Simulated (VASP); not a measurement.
# MgO in VASP: settings compared

Aim: see how the results for MgO move with the level of theory and the settings. Levels: PBEsol, LDA. Tasks: single point.

Everything below comes from runs of VASP 6.6.1. Logs are shortened: lines on timing, memory, paths and dates and some standing lists are left out, and cuts for length are marked.

### Step 1. The cell of the first run

The structure is hexagonal, space group P6_3/mmc (No. 194). Conventional cell: a = 3.559 Å, b = 3.559 Å, c = 4.515 Å, α = 90.00°, β = 90.00°, γ = 120.00°. Mg (site symmetry -6m2) has 5 O at 2.05 to 2.26 Å within 2.7 Å. O (site symmetry -6m2) has 5 Mg at 2.05 to 2.26 Å within 2.7 Å.

### Step 2. Single point, PBEsol (strained)

Contents of INCAR:

```
SYSTEM = MgO
PREC = Accurate ; ENCUT = 520
EDIFF = 1E-6 ; ISMEAR = 0
SIGMA = 0.02 ; LREAL = .FALSE.
LASPH = .TRUE. ; NELM = 60
ALGO = Normal ; ISIF = 2
LWAVE = .FALSE. ; LCHARG = .TRUE.
GGA = PS ; LELF = .TRUE.
LVHAR = .TRUE. ; NBANDS = 16
```

Contents of KPOINTS:

```
regular mesh
0
G
  9 9 6
  0 0 0
```

Contents of POSCAR:

```
MgO
1.0
    3.5585458845      0.0000000000      0.0000000000
   -1.7792729423      3.0817911365      0.0000000000
    0.0000000000      0.0000000000      4.5152091465
Mg O
2 2
Direct
    0.6666666700      0.3333333300      0.7500000000
    0.3333333300      0.6666666700      0.2500000000
    0.6666666700      0.3333333300      0.2500000000
    0.3333333300      0.6666666700      0.7500000000
```

Potentials or basis: VASP PAW PBE potentials, release 64 (Mg, O).

Run with:

```bash
cat potpaw_PBE.64/Mg/POTCAR potpaw_PBE.64/O/POTCAR > POTCAR
mpirun -np 1 vasp_std > vasp.out
```

OUTCAR:

```text
SYSTEM = MgO
   PREC = Accurate
   ENCUT = 520
   EDIFF = 1E-6
   ISMEAR = 0
   LREAL = .FALSE.
   LASPH = .TRUE.
   NELM = 60
   ISIF = 2
   GGA = PS

 ion  position               nearest neighbor table
   1  0.667  0.333  0.750-   4 2.05   4 2.05   4 2.05   3 2.26   3 2.26   2 3.05   2 3.05   2 3.05
                             2 3.05   2 3.05   2 3.05
   2  0.333  0.667  0.250-   3 2.05   3 2.05   3 2.05   4 2.26   4 2.26   1 3.05   1 3.05   1 3.05
                             1 3.05   1 3.05   1 3.05
   3  0.667  0.333  0.250-   2 2.05   2 2.05   2 2.05   1 2.26   1 2.26
   4  0.333  0.667  0.750-   1 2.05   1 2.05   1 2.05   2 2.26   2 2.26

  LATTYP: Found a hexagonal cell.
 ALAT       =     3.5585458845
 C/A-ratio  =     1.2688354438

  Lattice vectors:

 A1 = (   3.5585458845,   0.0000000000,   0.0000000000)
 A2 = (  -1.7792729423,   3.0817911365,   0.0000000000)
 A3 = (   0.0000000000,   0.0000000000,   4.5152091465)

Analysis of symmetry for initial positions (statically):
=====================================================================
 Subroutine PRICEL returns:
 Original cell was already a primitive cell.

 Routine SETGRP: Setting up the symmetry group for a
 hexagonal supercell.

 Subroutine GETGRP returns: Found 24 space group operations
 (whereof 12 operations were pure point group operations)
 out of a pool of 24 trial point group operations.

The static configuration has the point symmetry D_3d.
 The point group associated with its full space group is D_6h.

Analysis of symmetry for dynamics (positions and initial velocities):
=====================================================================
 Subroutine PRICEL returns:
 Original cell was already a primitive cell.

 Routine SETGRP: Setting up the symmetry group for a
 hexagonal supercell.

 Subroutine GETGRP returns: Found 24 space group operations
 (whereof 12 operations were pure point group operations)
 out of a pool of 24 trial point group operations.

The dynamic configuration has the point symmetry D_3d.
 The point group associated with its full space group is D_6h.

 Subroutine INISYM returns: Found 24 space group operations
 (whereof 12 operations are pure point group operations),
 and found     1 'primitive' translations

----------------------------------------------------------------------------------------

                                     Primitive cell

  volume of cell :      49.5169

  direct lattice vectors                    reciprocal lattice vectors
     3.558545884  0.000000000  0.000000000     0.281013659  0.162243312  0.000000000
    -1.779272942  3.081791137  0.000000000     0.000000000  0.324486623  0.000000000
     0.000000000  0.000000000  4.515209147     0.000000000  0.000000000  0.221473683

  length of vectors
     3.558545884  3.558545885  4.515209147     0.324486623  0.324486623  0.221473683

  position of ions in fractional coordinates (direct lattice)
     0.666666670  0.333333330  0.750000000
     0.333333330  0.666666670  0.250000000
     0.666666670  0.333333330  0.250000000
     0.333333330  0.666666670  0.750000000

  ion indices of the primitive-cell ions
   primitive index   ion index
                 1           1
                 2           2
                 3           3
                 4           4

----------------------------------------------------------------------------------------

 KPOINTS: regular mesh

Automatic generation of k-mesh.
 Grid dimensions read from file:
 generate k-points for:    9    9    6

 Generating k-lattice:

  Cartesian coordinates                     Fractional coordinates (reciprocal lattice)
     0.031223740  0.018027035  0.000000000     0.111111111  0.000000000  0.000000000
     0.000000000  0.036054069  0.000000000     0.000000000  0.111111111  0.000000000
     0.000000000  0.000000000  0.036912281     0.000000000  0.000000000  0.166666667

  Length of vectors
     0.036054069  0.036054069  0.036912281

  Shift w.r.t. Gamma in fractional coordinates (k-lattice)
     0.000000000  0.000000000  0.000000000

 Subroutine IBZKPT returns following result:
 ===========================================

 Found     48 irreducible k-points:

 Following reciprocal coordinates:
            Coordinates               Weight
  0.000000  0.000000  0.000000      1.000000
  0.111111 -0.000000  0.000000      6.000000
  0.222222 -0.000000  0.000000      6.000000
  0.333333  0.000000  0.000000      6.000000
  0.444444 -0.000000  0.000000      6.000000
  0.111111  0.111111  0.000000      6.000000
[... 16 lines left out ...]
  0.333333  0.222222  0.166667     24.000000
  0.333333  0.333333  0.166667      4.000000
 [... further k-points ...]
   k-points           NKPTS =     48   k-points in BZ     NKDIM =     48   number of bands    NBANDS=     16
   number of dos      NEDOS =    301   number of ions     NIONS =      4
   total plane-waves  NPLWV =  28224
   dimension x,y,z NGX =    28 NGY =   28 NGZ =   36
   dimension x,y,z NGXF=    56 NGYF=   56 NGZF=   72
   ions per type =               2   2
   NGX,Y,Z   is equivalent  to a cutoff of  13.08, 13.08, 13.25 a.u.
   NGXF,Y,Z  is equivalent  to a cutoff of  26.16, 26.16, 26.51 a.u.
 SYSTEM =  MgO
   PREC   = accura    normal or accurate (medium, high low for compatibility)
   ISTART =      0    job   : 0-new  1-cont  2-samecut
   ICHARG =      2    charge: 1-file 2-atom 10-const
   ISPIN  =      1    spin polarized calculation?
   LNONCOLLINEAR =      F non collinear calculations
   LSORBIT =      F    spin-orbit coupling
   LASPH  =      T    aspherical Exc in radial PAW
   ENCUT  =  520.0 eV  38.22 Ry    6.18 a.u.   6.62  6.62  8.40*2*pi/ulx,y,z
   NELM   =     60;   NELMIN=  2; NELMDL= -5     # of ELM steps
   EDIFF  = 0.1E-05   stopping-criterion for ELM
   LREAL  =      F    real-space projection
   EDIFFG = 0.1E-04   stopping-criterion for IOM
   NSW    =      0    number of steps for IOM
   IBRION =     -1    ionic relax: 0-MD 1-quasi-New 2-CG
   NFREE  =      0    steps in history (QN), initial steepest desc. (CG)
   ISIF   =      2    stress and relaxation
   ISYM   =      2    0-nonsym 1-usesym 2-fastsym
   POTIM  = 0.5000    time-step for ionic-motion
   TEBEG  =    0.0;   TEEND  =   0.0 temperature during run
   PSTRESS=    0.0 pullay stress
   NELECT =      16.0000    total number of electrons
   NUPDOWN=      -1.0000    fix difference up-down
   EMIN   =  10.00;   EMAX   =-10.00  energy-range for DOS
   EFERMI =   0.00;   METHOD = LEGACY
   ISMEAR =     0;   SIGMA  =   0.02  broadening in eV -4-tet -1-fermi 0-gaus
   EFERMI_NEDOS =   21; number of points for ismear=-14 and -15
   IALGO  =     38    algorithm
   IMIX   =      4    mixing-type and parameters
     AMIX     =   0.40;   BMIX     =  1.00
     AMIX_MAG =   1.60;   BMIX_MAG =  1.00
  volume/ion in A,a.u.               =      12.38        83.54
  Fermi-wavevector in a.u.,A,eV,Ry     =   1.123389  2.122898 17.170600  1.262003
  Thomas-Fermi vector in A             =   2.260055
   LORBIT       =      0    0 simple, 1 ext, 2 COOP (PROOUT), +10 PAW based schemes
   GGA     = PS    functional components
   LHFCALC =     F    Hartree Fock is set to
   AEXX    =    0.0000 exact exchange contribution
   IVDW    =     0    specifies the selected vdW correction
   LEPSILON=     F    determine dielectric tensor
   LRPA    =     F    only Hartree local field effects (RPA)
 non-spin polarized calculation
 Gauss-broadening in eV      SIGMA  =   0.02
  energy-cutoff  :      520.00
  volume of cell :       49.52
 maximum number of plane-waves:      1373
 NGX is ok and might be reduce to    28
   NGX = 13   NGY = 13   NGZ = 17

 number of electron      15.9999997 magnetization

 Free energy of the ion-electron system (eV)
  ---------------------------------------------------
  ext. energy  EPLUGINS =         0.00000000
  ---------------------------------------------------
  free energy    TOTEN  =       -24.51430406 eV

  energy without entropy =      -24.51430406  energy(sigma->0) =      -24.51430406

 E-fermi :   1.3249     XC(G=0):  -9.8015

 val. band max:        1.2423131027   @ k =   0.0000   0.0000   0.0000
 cond. band min:       3.8885214256   @ k =   0.0000   0.0000   0.0000
 fundamental gap:      2.6462083229
 Fermi energy:         1.3249411594

 k-point     1 :       0.0000    0.0000    0.0000
  band No.  band energies     occupation
      1     -15.2021      2.00000
      2     -14.1480      2.00000
      3      -2.1906      2.00000
      4      -0.2979      2.00000
      5      -0.2979      2.00000
      6       0.4259      2.00000
[... 8 lines left out ...]
     15      15.6582      0.00000
     16      16.1583      0.00000

 k-point     2 :       0.1111   -0.0000    0.0000
  band No.  band energies     occupation
      1     -15.1506      2.00000
      2     -14.1505      2.00000
      3      -2.0949      2.00000
      4      -0.5001      2.00000
      5      -0.3817      2.00000
      6       0.1088      2.00000
[... 8 lines left out ...]
     15      15.4797      0.00000
     16      15.5539      0.00000

 k-point     3 :       0.2222   -0.0000    0.0000
  band No.  band energies     occupation
      1     -15.0102      2.00000
      2     -14.1660      2.00000
      3      -1.8213      2.00000
      4      -1.0837      2.00000
      5      -0.5594      2.00000
      6      -0.3330      2.00000
[... 8 lines left out ...]
     15      14.6111      0.00000
     16      14.6333      0.00000

 k-point     4 :       0.3333    0.0000    0.0000
  band No.  band energies     occupation
      1     -14.8210      2.00000
      2     -14.2105      2.00000
      3      -1.7017      2.00000
      4      -1.4165      2.00000
      5      -0.7280      2.00000
      6      -0.6376      2.00000
[... 8 lines left out ...]
     15      14.2137      0.00000
     16      14.4712      0.00000

 k-point     5 :       0.4444   -0.0000    0.0000
  band No.  band energies     occupation
      1     -14.6569      2.00000
      2     -14.2787      2.00000
      3      -2.0614      2.00000
      4      -1.0139      2.00000
      5      -0.8261      2.00000
      6      -0.8009      2.00000
[... 8 lines left out ...]
     15      14.1031      0.00000
     16      14.8443      0.00000

 k-point     6 :       0.1111    0.1111    0.0000
  band No.  band energies     occupation
      1     -15.0545      2.00000
      2     -14.1596      2.00000
      3      -1.9100      2.00000
      4      -0.7895      2.00000
      5      -0.7106      2.00000
      6      -0.1099      2.00000
[... 8 lines left out ...]
     15      14.7872      0.00000
     16      14.8652      0.00000
[... 267 lines left out ...]
 k-point    21 :       0.4444    0.1111    0.1667
  band No.  band energies     occupation
      1     -14.5754      2.00000
      2     -14.3194      2.00000
      3      -2.1978      2.00000
      4      -1.2783      2.00000
      5      -1.0291      2.00000
      6      -0.4174      2.00000
[... 8 lines left out ...]
     15      13.8788      0.00000
     16      15.0966      0.00000

 k-point    22 :       0.2222    0.2222    0.1667
  band No.  band energies     occupation
      1     -14.6845      2.00000
      2     -14.2705      2.00000
      3      -1.7670      2.00000
      4      -1.7049      2.00000
      5      -0.7518      2.00000
      6      -0.4721      2.00000
[... 8 lines left out ...]
     15      13.9224      0.00000
     16      15.7486      0.00000

 k-point    23 :       0.3333    0.2222    0.1667
  band No.  band energies     occupation
      1     -14.5419      2.00000
      2     -14.3359      2.00000
      3      -2.0013      2.00000
      4      -1.4741      2.00000
      5      -1.1218      2.00000
      6      -0.2278      2.00000
[... 8 lines left out ...]
     15      13.9433      0.00000
     16      15.6843      0.00000

 k-point    24 :       0.3333    0.3333    0.1667
  band No.  band energies     occupation
      1     -14.4256      2.00000
      2     -14.4256      2.00000
      3      -1.9337      2.00000
      4      -1.3878      2.00000
      5      -1.3878      2.00000
      6      -0.0331      2.00000
[... 8 lines left out ...]
     15      14.0425      0.00000
     16      16.4482      0.00000

 [... further k-points ...]

------------------------ aborting loop because EDIFF is reached ----------------------------------------

  FORCE on cell =-STRESS in cart. coord.  units (eV):
  Direction    XX          YY          ZZ          XY          YZ          ZX
  --------------------------------------------------------------------------------------
  -------------------------------------------------------------------------------------
  Total       -3.0716186     -3.0716186     -4.5640574      0.0000000      0.0000000      0.0000000
  in kB      -99.3857750    -99.3857750   -147.6753592      0.0000000      0.0000000      0.0000000
  external PRESSURE =    -115.4823030 kB  Pullay stress =       0.0000000 kB

 VOLUME and BASIS-vectors are now :
 -----------------------------------------------------------------------------
  energy-cutoff  :      520.00
  volume of cell :       49.52
      direct lattice vectors                 reciprocal lattice vectors
     3.558545884  0.000000000  0.000000000     0.281013659  0.162243312  0.000000000
    -1.779272942  3.081791137  0.000000000     0.000000000  0.324486623  0.000000000
     0.000000000  0.000000000  4.515209147     0.000000000  0.000000000  0.221473683

 POSITION                                       TOTAL-FORCE (eV/Angst)
 -----------------------------------------------------------------------------------
      1.77927      1.02726      3.38641        -0.000000      0.000000      0.000000
     -0.00000      2.05453      1.12880         0.000000     -0.000000      0.000000
      1.77927      1.02726      1.12880         0.000000      0.000000      0.000000
     -0.00000      2.05453      3.38641        -0.000000     -0.000000      0.000000
 -----------------------------------------------------------------------------------
    total drift:                               -0.000005      0.000003     -0.000000

  FREE ENERGIE OF THE ION-ELECTRON SYSTEM (eV)
  ---------------------------------------------------
  free  energy   TOTEN  =       -24.5143040647 eV

  energy  without entropy=      -24.5143040647  energy(sigma->0) =      -24.51430406
```

Run time: 21 s. Hardware: 1 thread of Intel Xeon Platinum 8488C (Sapphire Rapids), shared host; peak memory 0.19 GiB.

Results:

```yaml
Free_energy: -24.5143 eV
Pressure: -11.5 GPa
Band_gap_on_the_k_mesh: 2.65 eV, direct
```

Stress tensor (GPa, compression positive):
```
 -9.94   0.00   0.00
  0.00  -9.94   0.00
  0.00   0.00 -14.77
```

Caveat: the cell differs from its parent crystal (strained); the PAW data sets were made with another functional, which shifts forces and pressure a little.

(Continued in part 2 of 2.)
